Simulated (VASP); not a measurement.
# Ag in VASP: notebook

Ag is run at these levels: PBE+D3(BJ); tasks: single point.

Everything below comes from runs of VASP 6.6.1. Logs are shortened: lines on timing, memory, paths and dates and some standing lists are left out, and cuts for length are marked.

## 1. The cell of the first run

The cell holds a slab with vacuum, 3 atoms: a = 2.889 Å, b = 2.889 Å, c = 10.085 Å, α = 90.00°, β = 90.00°, γ = 90.00°.

## 2. Single point, PBE+D3(BJ)

INCAR

```
SYSTEM = Ag
ALGO = Normal
DIPOL = 0.5 0.5 0.500
EDIFF = 1E-6
ENCUT = 400
GGA = PE
GGA_COMPAT = .False.
IDIPOL = 3
ISIF = 2
ISMEAR = 1
IVDW = 12
LASPH = .True.
LCHARG = .False.
LDIPOL = .True.
LREAL = .False.
LWAVE = .False.
NBANDS = 24
NELM = 120
NELMDL = -8
PREC = Accurate
SIGMA = 0.1
```

KPOINTS

```
k-points
0
Gamma
  7 7 1
  0 0 0
```

POSCAR

```
Ag
1.0
    2.8888847545      0.0000000000      0.0000000000
    0.0000000000      2.8888847545      0.0000000000
    0.0000000000      0.0000000000     10.0855000000
Ag
3
Direct
    0.0000000000      0.0000000000      0.2974567448
    0.5000000000      0.5000000000      0.5000000000
    0.0000000000      0.0000000000      0.7025432552
```

Potentials or basis: VASP PAW PBE potentials, release 64 (Ag).

On the command line:

```sh
$ cat potpaw_PBE.64/Ag/POTCAR > POTCAR
$ mpirun -np 1 vasp_std > vasp.out
```

OUTCAR:

```text
SYSTEM = Ag
   EDIFF = 1E-6
   ENCUT = 400
   GGA = PE
   ISIF = 2
   ISMEAR = 1
   IVDW = 12
   LASPH = .True.
   LREAL = .False.
   NELM = 120
   NELMDL = -8
   PREC = Accurate
 IVDW          = 12

 ion  position               nearest neighbor table
   1  0.000  0.000  0.297-   2 2.89   2 2.89   2 2.89   2 2.89
   2  0.500  0.500  0.500-   1 2.89   3 2.89   1 2.89   3 2.89   1 2.89   3 2.89   1 2.89   3 2.89

   3  0.000  0.000  0.703-   2 2.89   2 2.89   2 2.89   2 2.89

  LATTYP: Found a simple tetragonal cell.
 ALAT       =     2.8888847545
 C/A-ratio  =     3.4911396117

  Lattice vectors:

 A1 = (   2.8888847545,   0.0000000000,   0.0000000000)
 A2 = (   0.0000000000,   2.8888847545,   0.0000000000)
 A3 = (   0.0000000000,   0.0000000000,  10.0855000000)

Analysis of symmetry for initial positions (statically):
=====================================================================
 Subroutine PRICEL returns:
 Original cell was already a primitive cell.

 Routine SETGRP: Setting up the symmetry group for a
 simple tetragonal supercell.

 Subroutine GETGRP returns: Found 16 space group operations
 (whereof 16 operations were pure point group operations)
 out of a pool of 16 trial point group operations.

The static configuration has the point symmetry D_4h.

Analysis of symmetry for dynamics (positions and initial velocities):
=====================================================================
 Subroutine PRICEL returns:
 Original cell was already a primitive cell.

 Routine SETGRP: Setting up the symmetry group for a
 simple tetragonal supercell.

 Subroutine GETGRP returns: Found 16 space group operations
 (whereof 16 operations were pure point group operations)
 out of a pool of 16 trial point group operations.

The dynamic configuration has the point symmetry D_4h.

 Subroutine INISYM returns: Found 16 space group operations
 (whereof 16 operations are pure point group operations),
 and found     1 'primitive' translations

----------------------------------------------------------------------------------------

                                     Primitive cell

  volume of cell :      84.1701

  direct lattice vectors                    reciprocal lattice vectors
     2.888884754  0.000000000  0.000000000     0.346154342  0.000000000  0.000000000
     0.000000000  2.888884754  0.000000000     0.000000000  0.346154342  0.000000000
     0.000000000  0.000000000 10.085500000     0.000000000  0.000000000  0.099152248

  length of vectors
     2.888884754  2.888884754 10.085500000     0.346154342  0.346154342  0.099152248

  position of ions in fractional coordinates (direct lattice)
     0.000000000  0.000000000  0.297456745
     0.500000000  0.500000000  0.500000000
     0.000000000  0.000000000  0.702543255

  ion indices of the primitive-cell ions
   primitive index   ion index
                 1           1
                 2           2
                 3           3

----------------------------------------------------------------------------------------

 KPOINTS: k-points

Automatic generation of k-mesh.
 Grid dimensions read from file:
 generate k-points for:    7    7    1

 Generating k-lattice:

  Cartesian coordinates                     Fractional coordinates (reciprocal lattice)
     0.049450620  0.000000000  0.000000000     0.142857143  0.000000000  0.000000000
     0.000000000  0.049450620  0.000000000     0.000000000  0.142857143  0.000000000
     0.000000000  0.000000000  0.099152248     0.000000000  0.000000000  1.000000000

  Length of vectors
     0.049450620  0.049450620  0.099152248

  Shift w.r.t. Gamma in fractional coordinates (k-lattice)
     0.000000000  0.000000000  0.000000000

 Subroutine IBZKPT returns following result:
 ===========================================

 Found     10 irreducible k-points:

 Following reciprocal coordinates:
            Coordinates               Weight
  0.000000  0.000000  0.000000      1.000000
  0.142857  0.000000  0.000000      4.000000
  0.285714  0.000000  0.000000      4.000000
  0.428571  0.000000  0.000000      4.000000
  0.142857  0.142857  0.000000      4.000000
  0.285714  0.142857  0.000000      8.000000
  0.428571  0.142857  0.000000      8.000000
  0.285714  0.285714  0.000000      4.000000
  0.428571  0.285714  0.000000      8.000000
  0.428571  0.428571  0.000000      4.000000
   k-points           NKPTS =     10   k-points in BZ     NKDIM =     10   number of bands    NBANDS=     24
   number of dos      NEDOS =    301   number of ions     NIONS =      3
   total plane-waves  NPLWV =  28000
   dimension x,y,z NGX =    20 NGY =   20 NGZ =   70
   dimension x,y,z NGXF=    40 NGYF=   40 NGZF=  140
   ions per type =               3
   NGX,Y,Z   is equivalent  to a cutoff of  11.51, 11.51, 11.54 a.u.
   NGXF,Y,Z  is equivalent  to a cutoff of  23.02, 23.02, 23.08 a.u.
 SYSTEM =  Ag
   PREC   = accura    normal or accurate (medium, high low for compatibility)
   ISTART =      0    job   : 0-new  1-cont  2-samecut
   ICHARG =      2    charge: 1-file 2-atom 10-const
   ISPIN  =      1    spin polarized calculation?
   LNONCOLLINEAR =      F non collinear calculations
   LSORBIT =      F    spin-orbit coupling
   LASPH  =      T    aspherical Exc in radial PAW
   ENCUT  =  400.0 eV  29.40 Ry    5.42 a.u.   4.71  4.71 16.45*2*pi/ulx,y,z
   NELM   =    120;   NELMIN=  2; NELMDL= -8     # of ELM steps
   EDIFF  = 0.1E-05   stopping-criterion for ELM
   LREAL  =      F    real-space projection
   EDIFFG = 0.1E-04   stopping-criterion for IOM
   NSW    =      0    number of steps for IOM
   IBRION =     -1    ionic relax: 0-MD 1-quasi-New 2-CG
   NFREE  =      0    steps in history (QN), initial steepest desc. (CG)
   ISIF   =      2    stress and relaxation
   ISYM   =      2    0-nonsym 1-usesym 2-fastsym
   POTIM  = 0.5000    time-step for ionic-motion
   TEBEG  =    0.0;   TEEND  =   0.0 temperature during run
   PSTRESS=    0.0 pullay stress
   NELECT =      33.0000    total number of electrons
   NUPDOWN=      -1.0000    fix difference up-down
   EMIN   =  10.00;   EMAX   =-10.00  energy-range for DOS
   EFERMI =   0.00;   METHOD = LEGACY
   ISMEAR =     1;   SIGMA  =   0.10  broadening in eV -4-tet -1-fermi 0-gaus
   EFERMI_NEDOS =   21; number of points for ismear=-14 and -15
   IALGO  =     38    algorithm
   IMIX   =      4    mixing-type and parameters
     AMIX     =   0.40;   BMIX     =  1.00
     AMIX_MAG =   1.60;   BMIX_MAG =  1.00
  volume/ion in A,a.u.               =      28.06       189.34
  Fermi-wavevector in a.u.,A,eV,Ry     =   1.198193  2.264257 19.533435  1.435667
  Thomas-Fermi vector in A             =   2.334089
   LORBIT       =      0    0 simple, 1 ext, 2 COOP (PROOUT), +10 PAW based schemes
   GGA     = PE    functional components
   LHFCALC =     F    Hartree Fock is set to
   AEXX    =    0.0000 exact exchange contribution
   IVDW    =    12    specifies the selected vdW correction
   LEPSILON=     F    determine dielectric tensor
   LRPA    =     F    only Hartree local field effects (RPA)
 non-spin polarized calculation
 Methfessel and Paxton  Order N= 1 SIGMA  =   0.10
  energy-cutoff  :      400.00
  volume of cell :       84.17
 maximum number of plane-waves:      1549
 NGX is ok and might be reduce to    20
   NGX =  9   NGY =  9   NGZ = 33

 dipolmoment           0.000000      0.000000     -0.000000 electrons x Angstroem

 number of electron      32.9999990 magnetization

 dipolmoment           0.000000      0.000000      0.000000 electrons x Angstroem

 Free energy of the ion-electron system (eV)
  ---------------------------------------------------
  ext. energy  EPLUGINS =         0.00000000
  ---------------------------------------------------
  free energy    TOTEN  =        -7.25136862 eV

  energy without entropy =       -7.24658270  energy(sigma->0) =       -7.24977331

 E-fermi :   3.3678     XC(G=0):  -8.7064

 val. band max:        3.3501994211   @ k =   0.4286   0.2857   0.0000
 cond. band min:       3.3914358413   @ k =   0.2857   0.2857   0.0000
 fundamental gap:      0.0412364202
 Fermi energy:         3.3678081876

 k-point     1 :       0.0000    0.0000    0.0000
  band No.  band energies     occupation
      1      -3.4352      2.00000
      2      -2.5139      2.00000
      3      -2.5060      2.00000
      4      -2.0108      2.00000
      5      -1.8313      2.00000
      6      -1.4026      2.00000
[... 16 lines left out ...]
     23      15.3044      0.00000
     24      15.3044      0.00000

 k-point     2 :       0.1429    0.0000    0.0000
  band No.  band energies     occupation
      1      -3.0712      2.00000
      2      -2.3994      2.00000
      3      -2.2172      2.00000
      4      -1.9495      2.00000
      5      -1.4969      2.00000
      6      -1.2440      2.00000
[... 16 lines left out ...]
     23      15.0754      0.00000
     24      15.4978      0.00000

 k-point     3 :       0.2857    0.0000    0.0000
  band No.  band energies     occupation
      1      -2.5304      2.00000
      2      -2.1484      2.00000
      3      -2.0253      2.00000
      4      -1.5585      2.00000
      5      -1.2434      2.00000
      6      -0.9499      2.00000
[... 16 lines left out ...]
     23      12.9142      0.00000
     24      15.9852      0.00000
[... 136 lines left out ...]
 k-point     9 :       0.4286    0.2857    0.0000
  band No.  band energies     occupation
      1      -2.1871      2.00000
      2      -2.1237      2.00000
      3      -1.9831      2.00000
      4      -1.9817      2.00000
      5      -1.3913      2.00000
      6      -1.3259      2.00000
[... 16 lines left out ...]
     23      12.3477      0.00000
     24      12.9201      0.00000

 k-point    10 :       0.4286    0.4286    0.0000
  band No.  band energies     occupation
      1      -2.4951      2.00000
      2      -2.2738      2.00000
      3      -2.2695      2.00000
      4      -2.2367      2.00000
      5      -1.7043      2.00000
      6      -1.1242      2.00000
[... 16 lines left out ...]
     23      11.9139      0.00000
     24      12.2561      0.00000

------------------------ aborting loop because EDIFF is reached ----------------------------------------

 vacuum level on the upper side and lower side of the slab       (xc-potential included)        -1.684        -1.684

 Edisp (eV)   -1.19096

 E8    (eV) :    -0.5320

  FORCE on cell =-STRESS in cart. coord.  units (eV):
  Direction    XX          YY          ZZ          XY          YZ          ZX
  --------------------------------------------------------------------------------------
  -------------------------------------------------------------------------------------
  Total      -1.58279    -1.58279    -0.70451     0.00000     0.00000    -0.00000
  in kB     -30.12834   -30.12834   -13.41029     0.00000     0.00000    -0.00000
  external pressure =      -24.56 kB  Pullay stress =        0.00 kB

 VOLUME and BASIS-vectors are now :
 -----------------------------------------------------------------------------
  energy-cutoff  :      400.00
  volume of cell :       84.17
      direct lattice vectors                 reciprocal lattice vectors
     2.888884754  0.000000000  0.000000000     0.346154342  0.000000000  0.000000000
     0.000000000  2.888884754  0.000000000     0.000000000  0.346154342  0.000000000
     0.000000000  0.000000000 10.085500000     0.000000000  0.000000000  0.099152248

 POSITION                                       TOTAL-FORCE (eV/Angst)
 -----------------------------------------------------------------------------------
      0.00000      0.00000      3.00000        -0.000000     -0.000000      0.048514
      1.44444      1.44444      5.04275        -0.000000     -0.000000      0.000000
      0.00000      0.00000      7.08550         0.000000      0.000000     -0.048514
 -----------------------------------------------------------------------------------
    total drift:                               -0.000000      0.000000      0.000000

  FREE ENERGIE OF THE ION-ELECTRON SYSTEM (eV)
  ---------------------------------------------------
  free  energy   TOTEN  =        -8.4423262381 eV

  energy  without entropy=       -8.4375403169  energy(sigma->0) =       -8.44073093

 vacuum level on the upper side and lower side of the slab         6.060         6.060
```

Wall time 21 s (1 thread of Intel Xeon Platinum 8488C (Sapphire Rapids), shared host); peak memory 0.17 GiB.

Results:

| Quantity | Value |
| --- | --- |
| Free energy | -8.4423 eV |
| Largest force | 0.049 eV/Å |
| Band gap on the k mesh | zero (an odd number of electrons rules out a gap without spin polarisation) |
| Dispersion energy per atom | -0.397 eV |

Forces in eV/Å, atoms in the order of the input:
```
Ag   0.000  0.000  0.049
Ag   0.000  0.000  0.000
Ag   0.000  0.000 -0.049
```

Caveat: three body term missing.

[end of part 1 of 2]

The «fundamental gap» in VASP's log is the distance between the sampled levels on either side of the Fermi energy, which even a metal has on a finite mesh.

In VASP's log, the TOTEN of an electronic step leaves out the dispersion correction, which the final TOTEN includes.

Checking the settings:

There is a warning in the output of one of the VASP runs behind these results (Ag, PBE+D3(BJ), 7×7×1 mesh):

```
The minimum charge density times volume of the cell along the axis
of the dipole correction is larger 1E-1, which could mean that your
workfunction is not accurate as there is no field free region in
your cell. Please consider either increasing the size of your cell
along the dipole correction (vacuum dimension) or perhaps
increasing the precision of your calculation.
```

The vacuum is too thin. The density hasn't died away where the dipole correction puts its step in the potential, so the correction isn't reliable.

The run was repeated with 8 Å more vacuum around the slab, and nothing else changed.

The warning no longer appears.

|  | first run | second run |
| --- | --- | --- |
| energy per atom, σ → 0 (eV) | -2.8136 | -2.7908 |
| largest force on an atom (eV/Å) | 0.049 | 0.041 |

With the change the energy per atom rises by 0.0228 eV. As far as this setting goes, the second run's values are the better ones. The other settings are as before, and weren't tested. The second run is a new one, and none of those above.

Both runs used VASP 6.6.1, the later one in a build with local bug fixes that don't change this comparison. The second took 19 s on one core of an Intel Xeon 6975P-C, on a shared host.
